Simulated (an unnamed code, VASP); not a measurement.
# AlAs: VASP beside the unnamed code

One calculation is typed for both programs; each brings its own data sets. How far apart do they land? The cell is taken from a series of runs on this material, whose earlier steps may have relaxed, scaled, displaced or heated it; both programs get it as it stands.

Main program and level: unnamed code; plane waves, with VASP 6.6.1 beside it; PBEsol.

## 1. The starting structure

The cell holds 2 atoms: 1 Al and 1 As. Cell: a = 4.067 Å, b = 4.067 Å, c = 24.700 Å, α = 90.0°, β = 90.0°, γ = 120.0°. Vacuum lies along c.

## 2. VASP: zone-centre phonons, PBEsol, pair 1

Second derivatives magnify differences that forces hide, and they need a tight electronic threshold.

Lines of VASP's logs that name or quote its potential files are left out.

INCAR reads:

```
SYSTEM = AlAs
PREC = Accurate
ENCUT = 500
EDIFF = 1E-08
NELM = 120
ISMEAR = 0
SIGMA = 0.01
LREAL = .FALSE.
ALGO = Normal
GGA = PS
NBANDS = 10
LORBIT = 11
LWAVE = .FALSE.
LCHARG = .FALSE.
ISIF = 2
LDIPOL = .TRUE.
IDIPOL = 3
DIPOL = 0.5 0.5 0.405
LVHAR = .TRUE.
IBRION = 8
LASPH = .TRUE.
GGA_COMPAT = .FALSE.
EFERMI = MIDGAP
NELMDL = -8
KPAR = 2
```

POSCAR reads:

```
AlAs
1.0
    4.0666827078      0.0000000000      0.0000000000
   -2.0333413539      3.5218505341      0.0000000000
    0.0000000000      0.0000000000     24.7000000000
Al As
1 1
Direct
    0.3333333333      0.6666666667      0.4125471937
    0.6666666667      0.3333333333      0.3971694055
```

KPOINTS reads:

```
Automatic mesh
0
Gamma
9 9 1
0 0 0
```

Potentials, in the order of the species: Al and As (PBE family, release 64).

Launch:

```console
$ mpirun -np 2 vasp_std
```

Numbers of over 12 decimals in the logs are rounded to 6 here.

What it wrote:

```text
[banner, memory and clock lines left out]
running    2 mpi-ranks, on    1 nodes
 distrk:  each k-point on    1 cores,    2 groups
 distr:  one band on    1 cores,    1 groups

 POSCAR found type information on POSCAR AlAs
 POSCAR found :  2 types and       2 ions
|                                                                             |
|               ----> ADVICE to this user running VASP <----                  |
|                                                                             |
|     You enforced a specific xc type in the INCAR file but a different       |
|     [... a line on the potential file left out ...]
|     I HOPE YOU KNOW WHAT YOU ARE DOING!                                     |
|                                                                             |

 LDA part: xc-table for (Slater+PW92), standard interpolation
 POSCAR, INCAR and KPOINTS ok, starting setup
 FFT: planning ... GRIDC
 FFT: planning ... GRID_SOFT
 FFT: planning ... GRID
 WAVECAR not read
 entering main loop
       N       E                     dE             d eps       ncg     rms          rms(c)
DAV:   1     0.398804677123E+02    0.39880E+02   -0.20680E+03   240   0.466E+02
DAV:   2    -0.458808351388E+01   -0.44469E+02   -0.41484E+02   342   0.762E+01
DAV:   3    -0.928645565305E+01   -0.46984E+01   -0.46907E+01   330   0.319E+01
DAV:   4    -0.941674909715E+01   -0.13029E+00   -0.13027E+00   398   0.628E+00
DAV:   5    -0.941703513366E+01   -0.28604E-03   -0.28600E-03   350   0.334E-01
DAV:   6    -0.941704369501E+01   -0.85613E-05   -0.85613E-05   364   0.434E-02
DAV:   7    -0.941704381373E+01   -0.11872E-06   -0.11866E-06   378   0.520E-03
DAV:   8    -0.941704381923E+01   -0.55013E-08   -0.55153E-08   368   0.833E-04    0.350E+00
DAV:   9    -0.898701532146E+01    0.43003E+00   -0.10366E+00   294   0.333E+00    0.188E+00
DAV:  10    -0.891205511938E+01    0.74960E-01   -0.31280E-01   350   0.203E+00    0.734E-01
DAV:  11    -0.890299330829E+01    0.90618E-02   -0.30021E-02   354   0.770E-01    0.159E-01
DAV:  12    -0.890236150134E+01    0.63181E-03   -0.38606E-03   386   0.273E-01    0.844E-02
DAV:  13    -0.890219648282E+01    0.16502E-03   -0.54460E-04   328   0.106E-01    0.401E-02
DAV:  14    -0.890192521517E+01    0.27127E-03   -0.68213E-04   348   0.999E-02    0.263E-02
[...]
DAV:  21    -0.890355583332E+01   -0.28789E-04   -0.17071E-06   306   0.384E-03    0.769E-04
DAV:  22    -0.890356211616E+01   -0.62828E-05   -0.15520E-07   342   0.125E-03    0.204E-04
DAV:  23    -0.890356493758E+01   -0.28214E-05   -0.93905E-08   314   0.956E-04    0.301E-04
DAV:  24    -0.890356557514E+01   -0.63756E-06   -0.16991E-08   342   0.439E-04    0.956E-05
DAV:  25    -0.890356573001E+01   -0.15486E-06   -0.22287E-09   312   0.176E-04    0.235E-05
DAV:  26    -0.890356577888E+01   -0.48872E-07   -0.30566E-10   324   0.745E-05    0.497E-05
DAV:  27    -0.890356579062E+01   -0.11745E-07    0.54102E-13   294   0.497E-05    0.113E-05
DAV:  28    -0.890356579621E+01   -0.55881E-08    0.26312E-10   344   0.259E-05
   1 F= -.89035658E+01 E0= -.89035658E+01  d E =0.000000E+00
 Linear response reoptimize wavefunctions to high precision
DAV:   1    -0.890356579992E+01   -0.37076E-08    0.28405E-10   278   0.200E-05
DAV:   2    -0.890356579990E+01    0.21942E-10    0.33037E-10   380   0.363E-06
 Linear response DOF=           4
 Linear response progress:
  Degree of freedom:   1/  4
       N       E                     dE             d eps       ncg     rms          rms(c)
RMM:   1    -0.735658481842E-02   -0.73566E-02    0.93801E-03  2025   0.574E-01
RMM:   2    -0.662768459213E-02    0.72890E-03   -0.63449E-04  1440   0.148E-01    0.559E-02
RMM:   3    -0.656646937738E-02    0.61215E-04   -0.53779E-05  1341   0.422E-02    0.332E-02
RMM:   4    -0.654359429460E-02    0.22875E-04   -0.29025E-05  1460   0.304E-02    0.432E-03
RMM:   5    -0.653482136330E-02    0.87729E-05   -0.13241E-06  1563   0.651E-03    0.158E-03
RMM:   6    -0.652976247132E-02    0.50589E-05   -0.19436E-07  1546   0.238E-03    0.662E-04
RMM:   7    -0.652765553669E-02    0.21069E-05   -0.24651E-08  1585   0.917E-04    0.187E-04
RMM:   8    -0.652738459089E-02    0.27095E-06   -0.62757E-09  1662   0.313E-04    0.533E-05
RMM:   9    -0.652731763152E-02    0.66959E-07   -0.11443E-08  1597   0.129E-04    0.106E-05
RMM:  10    -0.652729242659E-02    0.25205E-07   -0.18294E-08  1760   0.405E-05    0.601E-06
RMM:  11    -0.652727695900E-02    0.15468E-07   -0.97145E-09  1621   0.169E-05    0.133E-06
RMM:  12    -0.652727793351E-02   -0.97451E-09   -0.56259E-09  1748   0.885E-06    0.118E-06
 first order change of Fermi-energy  -0.14007E-03
 force on displaced ion       1 direction 1 : -11.996  -0.000   0.000
 Linear response progress:
  Degree of freedom:   2/  4
       N       E                     dE             d eps       ncg     rms          rms(c)
RMM:   1    -0.974180274492E-02   -0.97418E-02   -0.16286E-03   542   0.348E-01
RMM:   2    -0.968695039334E-02    0.54852E-04   -0.17289E-04   440   0.790E-02    0.502E-02
RMM:   3    -0.933771539107E-02    0.34924E-03   -0.21918E-04   458   0.493E-02    0.302E-02
RMM:   4    -0.919271096320E-02    0.14500E-03   -0.79136E-05   459   0.311E-02    0.143E-02
RMM:   5    -0.917339758293E-02    0.19313E-04   -0.13355E-05   489   0.177E-02    0.424E-03
RMM:   6    -0.919504241273E-02   -0.21645E-04   -0.17043E-06   490   0.617E-03    0.208E-03
RMM:   7    -0.922248064474E-02   -0.27438E-04   -0.15674E-06   477   0.460E-03    0.102E-03
RMM:   8    -0.923830809112E-02   -0.15827E-04   -0.11515E-06   492   0.308E-03    0.563E-04
RMM:   9    -0.924264922344E-02   -0.43411E-05   -0.88097E-07   480   0.233E-03    0.258E-04
RMM:  10    -0.924306118784E-02   -0.41196E-06   -0.41218E-07   504   0.154E-03    0.158E-04
RMM:  11    -0.924055879791E-02    0.25024E-05   -0.24267E-07   500   0.109E-03    0.621E-05
RMM:  12    -0.923995916554E-02    0.59963E-06   -0.13731E-08   500   0.293E-04    0.414E-05
RMM:  13    -0.923944483003E-02    0.51434E-06   -0.13887E-08   505   0.292E-04    0.214E-05
RMM:  14    -0.923948537147E-02   -0.40541E-07   -0.88627E-10   498   0.606E-05    0.139E-05
RMM:  15    -0.923964541151E-02   -0.16004E-06   -0.10714E-09   500   0.872E-05    0.999E-06
RMM:  16    -0.923981754737E-02   -0.17214E-06   -0.15141E-10   489   0.319E-05    0.523E-06
RMM:  17    -0.924005438691E-02   -0.23684E-06   -0.67464E-11   504   0.319E-05    0.256E-06
RMM:  18    -0.924016102255E-02   -0.10664E-06    0.15794E-10   484   0.169E-05    0.175E-06
RMM:  19    -0.924023096282E-02   -0.69940E-07    0.36637E-10   471   0.125E-05    0.607E-07
RMM:  20    -0.924024779265E-02   -0.16830E-07    0.53504E-10   451   0.829E-06    0.328E-07
RMM:  21    -0.924025454129E-02   -0.67486E-08    0.43486E-10   421   0.725E-06    0.156E-07
 first order change of Fermi-energy   0.55408E+00
 force on displaced ion       1 direction 3 :   0.000  -0.000   1.272
 Linear response progress:
  Degree of freedom:   3/  4
       N       E                     dE             d eps       ncg     rms          rms(c)
RMM:   1    -0.451101269237E-01   -0.45110E-01    0.10014E-01  1891   0.116E+00
RMM:   2    -0.455549718354E-01   -0.44484E-03   -0.15086E-03  1493   0.238E-01    0.950E-02
RMM:   3    -0.456939709837E-01   -0.13900E-03   -0.21988E-04  1347   0.702E-02    0.524E-02
RMM:   4    -0.460703478564E-01   -0.37638E-03   -0.15694E-04  1459   0.534E-02    0.756E-03
RMM:   5    -0.460609023818E-01    0.94455E-05   -0.60809E-06  1522   0.131E-02    0.296E-03
RMM:   6    -0.460537590513E-01    0.71433E-05   -0.15170E-07  1668   0.262E-03    0.169E-03
RMM:   7    -0.460550062113E-01   -0.12472E-05   -0.48631E-08  1486   0.121E-03    0.331E-04
RMM:   8    -0.460574792475E-01   -0.24730E-05   -0.16196E-08  1598   0.527E-04    0.707E-05
RMM:   9    -0.460575419441E-01   -0.62697E-07   -0.46491E-09  1597   0.229E-04    0.396E-05
RMM:  10    -0.460577186488E-01   -0.17670E-06   -0.64647E-09  1752   0.624E-05    0.103E-05
RMM:  11    -0.460577558029E-01   -0.37154E-07   -0.11636E-10  1664   0.302E-05    0.468E-06
RMM:  12    -0.460577273986E-01    0.28404E-07    0.74556E-11  1698   0.214E-05    0.169E-06
RMM:  13    -0.460577261310E-01    0.12676E-08   -0.72351E-09  1647   0.186E-05    0.269E-07
 first order change of Fermi-energy   0.15020E-03
 force on displaced ion       2 direction 1 : -11.989   0.000   0.000
 Linear response progress:
  Degree of freedom:   4/  4
       N       E                     dE             d eps       ncg     rms          rms(c)
RMM:   1    -0.582520934936E-01   -0.58252E-01    0.34691E-02   569   0.900E-01
RMM:   2    -0.581897570400E-01    0.62336E-04   -0.57475E-04   449   0.147E-01    0.566E-02
RMM:   3    -0.578846925967E-01    0.30506E-03   -0.46023E-04   437   0.736E-02    0.266E-02
RMM:   4    -0.579381824148E-01   -0.53490E-04   -0.64349E-05   445   0.279E-02    0.156E-02
RMM:   5    -0.581127309683E-01   -0.17455E-03   -0.11643E-05   470   0.159E-02    0.370E-03
RMM:   6    -0.581789251248E-01   -0.66194E-04   -0.14712E-06   478   0.497E-03    0.253E-03
RMM:   7    -0.582564594743E-01   -0.77534E-04   -0.17675E-06   467   0.574E-03    0.104E-03
RMM:   8    -0.582774837238E-01   -0.21024E-04   -0.13673E-06   486   0.331E-03    0.605E-04
RMM:   9    -0.582811315952E-01   -0.36479E-05   -0.58195E-07   472   0.193E-03    0.356E-04
RMM:  10    -0.582795333777E-01    0.15982E-05   -0.63624E-07   490   0.192E-03    0.183E-04
RMM:  11    -0.582753840012E-01    0.41494E-05   -0.26597E-07   498   0.111E-03    0.892E-05
RMM:  12    -0.582744906196E-01    0.89338E-06   -0.20028E-08   497   0.359E-04    0.611E-05
RMM:  13    -0.582728910464E-01    0.15996E-05   -0.12686E-08   502   0.283E-04    0.280E-05
RMM:  14    -0.582727245881E-01    0.16646E-06   -0.17867E-09   493   0.957E-05    0.143E-05
RMM:  15    -0.582727660306E-01   -0.41443E-07   -0.50509E-10   487   0.762E-05    0.968E-06
RMM:  16    -0.582729269424E-01   -0.16091E-06   -0.68366E-11   488   0.356E-05    0.505E-06
RMM:  17    -0.582733366968E-01   -0.40975E-06   -0.68695E-11   489   0.402E-05    0.322E-06
RMM:  18    -0.582734993930E-01   -0.16270E-06   -0.70148E-11   476   0.261E-05    0.287E-06
RMM:  19    -0.582737053171E-01   -0.20592E-06   -0.69172E-10   480   0.253E-05    0.859E-07
RMM:  20    -0.582737445508E-01   -0.39234E-07   -0.30177E-09   464   0.222E-05    0.467E-07
RMM:  21    -0.582737611478E-01   -0.16597E-07   -0.52797E-09   438   0.220E-05    0.363E-07
RMM:  22    -0.582737639562E-01   -0.28084E-08   -0.30894E-10   439   0.216E-05    0.398E-07
 first order change of Fermi-energy  -0.29910E+00
 force on displaced ion       2 direction 3 :  -0.000   0.000  -4.594
 Linear response finished
```

From OUTCAR (step 2):

```text
ion  position               nearest neighbor table
   1  0.333  0.667  0.413-   2 2.38   2 2.38   2 2.38
   2  0.667  0.333  0.397-   1 2.38   1 2.38   1 2.38

  LATTYP: Found a hexagonal cell.
 ALAT       =     4.0666827078
 C/A-ratio  =     6.0737465337

 Subroutine GETGRP returns: Found  6 space group operations
 (whereof  6 operations were pure point group operations)

The static configuration has the point symmetry C_3v.

 Found     12 irreducible k-points:

   k-points           NKPTS =     12   k-points in BZ     NKDIM =     12   number of bands    NBANDS=     10

   dimension x,y,z NGX =    30 NGY =   30 NGZ =  180
   dimension x,y,z NGXF=    60 NGYF=   60 NGZF=  360

   ENCUT  =  500.0 eV  36.75 Ry    6.06 a.u.   7.41  7.41 45.03*2*pi/ulx,y,z

   NELECT =       8.0000    total number of electrons

 k-points in reciprocal lattice and weights: Automatic mesh
   0.00000000  0.00000000  0.00000000       0.012
   0.11111111  0.00000000  0.00000000       0.074
   0.22222222  0.00000000  0.00000000       0.074
   0.33333333  0.00000000  0.00000000       0.074
   0.44444444  0.00000000  0.00000000       0.074
   0.11111111  0.11111111  0.00000000       0.074
   0.22222222  0.11111111  0.00000000       0.148
   0.33333333  0.11111111  0.00000000       0.148
   0.44444444  0.11111111  0.00000000       0.074
   0.22222222  0.22222222  0.00000000       0.074
   0.33333333  0.22222222  0.00000000       0.148
   0.33333333  0.33333333  0.00000000       0.025

 dipolmoment           0.000000      0.000000     -0.053724 electrons x Angstroem

 average (electrostatic) potential at core
       1 -84.1098       2 -57.1979

  Total       -0.5237163     -0.5237163      0.0016403      0.0000000      0.0000000      0.0000000
  in kB       -2.3719117     -2.3719117      0.0074291      0.0000000      0.0000000      0.0000000
  external PRESSURE =      -1.5787981 kB  Pullay stress =       0.0000000 kB

  energy-cutoff  :      500.00
  volume of cell :      353.76
      direct lattice vectors                 reciprocal lattice vectors
     4.066682708  0.000000000  0.000000000     0.245900669  0.141970818  0.000000000
    -2.033341354  3.521850534  0.000000000     0.000000000  0.283941635  0.000000000
     0.000000000  0.000000000 24.700000000     0.000000000  0.000000000  0.040485830

 POSITION                                       TOTAL-FORCE (eV/Angst)
 -----------------------------------------------------------------------------------
     -0.00000      2.34790     10.18992        -0.000000     -0.000000      0.007325
      2.03334      1.17395      9.81008         0.000000      0.000000     -0.007325
 -----------------------------------------------------------------------------------
    total drift:                               -0.000000      0.000000      0.000027

 Eigenvectors and eigenvalues of the dynamical matrix
 ----------------------------------------------------

   1 f  =   12.156226 THz    76.379821 2PiTHz  405.488056 cm-1    50.274089 meV
             X         Y         Z           dx          dy          dz
     -0.000000  2.347900 10.189916     0.000000    0.857520    0.000000
      2.033341  1.173950  9.810084     0.000000   -0.514450   -0.000000

   2 f  =   12.156226 THz    76.379821 2PiTHz  405.488056 cm-1    50.274089 meV
             X         Y         Z           dx          dy          dz
     -0.000000  2.347900 10.189916    -0.857520    0.000000    0.000000
      2.033341  1.173950  9.810084     0.514450    0.000000    0.000000

   3 f  =    4.215022 THz    26.483767 2PiTHz  140.598016 cm-1    17.431924 meV
             X         Y         Z           dx          dy          dz
     -0.000000  2.347900 10.189916     0.000000    0.000000   -0.294489
      2.033341  1.173950  9.810084     0.000000    0.000000    0.955655

   4 f/i=    0.001548 THz     0.009726 2PiTHz    0.051634 cm-1     0.006402 meV
             X         Y         Z           dx          dy          dz
     -0.000000  2.347900 10.189916    -0.514450    0.000000    0.000000
      2.033341  1.173950  9.810084    -0.857520    0.000000    0.000000

   5 f/i=    0.001548 THz     0.009726 2PiTHz    0.051634 cm-1     0.006402 meV
             X         Y         Z           dx          dy          dz
     -0.000000  2.347900 10.189916     0.000000   -0.514450    0.000000
      2.033341  1.173950  9.810084     0.000000   -0.857520    0.000000

   6 f/i=    3.782602 THz    23.766791 2PiTHz  126.174028 cm-1    15.643579 meV
             X         Y         Z           dx          dy          dz
     -0.000000  2.347900 10.189916     0.000000   -0.000000   -0.955655
      2.033341  1.173950  9.810084     0.000000   -0.000000   -0.294489

 ELASTIC MODULI CONTR FROM IONIC RELAXATION (kBar)
 Direction    XX          YY          ZZ          XY          YZ          ZX
 --------------------------------------------------------------------------------
 XX         -39.8856     26.6129     -0.6424      0.0000    -14.7702      0.0000
 YY          26.6129    -39.8856     -0.6424     -0.0000     14.7702     -0.0000
 ZZ          -0.6424     -0.6424     -0.0622     -0.0000      0.0000     -0.0000
 XY           0.0000     -0.0000     -0.0000    -33.2492      0.0000    -16.6592
 YZ         -14.7702     14.7702      0.0000      0.0000     -6.5613      0.0000
 ZX           0.0000     -0.0000     -0.0000    -16.6592      0.0000     -8.3469
 --------------------------------------------------------------------------------

 vacuum level on the upper side and lower side of the slab         0.821         1.500
```

The gap is read on the k-mesh alone, so it is an upper bound where the band edges lie off the mesh. Energies printed during the response cycles are not total energies of the cell. The PAW data sets were made with PBE, which is usual practice but a small mismatch for other functionals.

## Correction: the dipole correction in a response run

The input of VASP's phonon run in step 2 combines linear response (IBRION = 8) with the dipole correction (LDIPOL). VASP doesn't warn of that, but in this version the combination can spoil the modes that move atoms along the normal. The modes show it: a free slab can be moved in any direction at no cost, so three of them must be zero, yet only two lie within 10 cm⁻¹ of zero.

The rerun leaves the dipole correction out. Changes to INCAR:

```diff
-LDIPOL = .TRUE.
-IDIPOL = 3
-DIPOL = 0.5 0.5 0.405
-LVHAR = .TRUE.
-KPAR = 2
+KPAR = 4
```

KPAR shares the k points among the ranks. Before and after:

| run | LDIPOL |
| --- | --- |
| first run | on |
| rerun | off |
| finite displacements | on |

The modes in cm⁻¹, with imaginary ones negative and each column sorted, so that a row need not be the same vibration throughout:

| no. | first run | rerun | finite displacements |
| --- | --- | --- | --- |
| 1 | -126.2 | -0.1 | -0.1 |
| 2 | -0.1 | -0.1 | 0.0 |
| 3 | -0.1 | -0.1 | 0.0 |
| 4 | 140.6 | 112.2 | 112.7 |
| 5 | 405.5 | 405.5 | 405.5 |
| 6 | 405.5 | 405.5 | 405.5 |

Finite displacements (IBRION = 6) are an independent check, and do work with the dipole correction. Row by row, the rerun and that check differ by at most 0.5 cm⁻¹. The first run was on 2 MPI ranks of Intel Xeon Platinum 8375C at 2.90GHz (Ice Lake), shared host. The new runs used another build of VASP 6.6.1, on 4 MPI ranks of AMD EPYC (Zen 4) in a virtual machine, shared host.

Row by row, the first run and the rerun differ most at no. 1 (-126.2 against -0.1 cm⁻¹) and no. 4 (140.6 against 112.2 cm⁻¹). These values supersede the first ones. Other numbers and conclusions above still rest on the first settings, and may be off too.

[end of part 1 of 3]

[Lines on the potential files, build, host, timing and source positions are cut from VASP's logs without a mark.]

[Logs are printed without paths, hosts, clocks, repeated set-up lines and the standing remarks that a program may print on its own settings, such as how far it seeks lower states.]

[Hosts, paths, dates, database ids (printed as entryN), source tags and the programs' standing remarks are cut or masked in the printed files.]

[VASP runs that did not converge can be left out without a line of their own.]
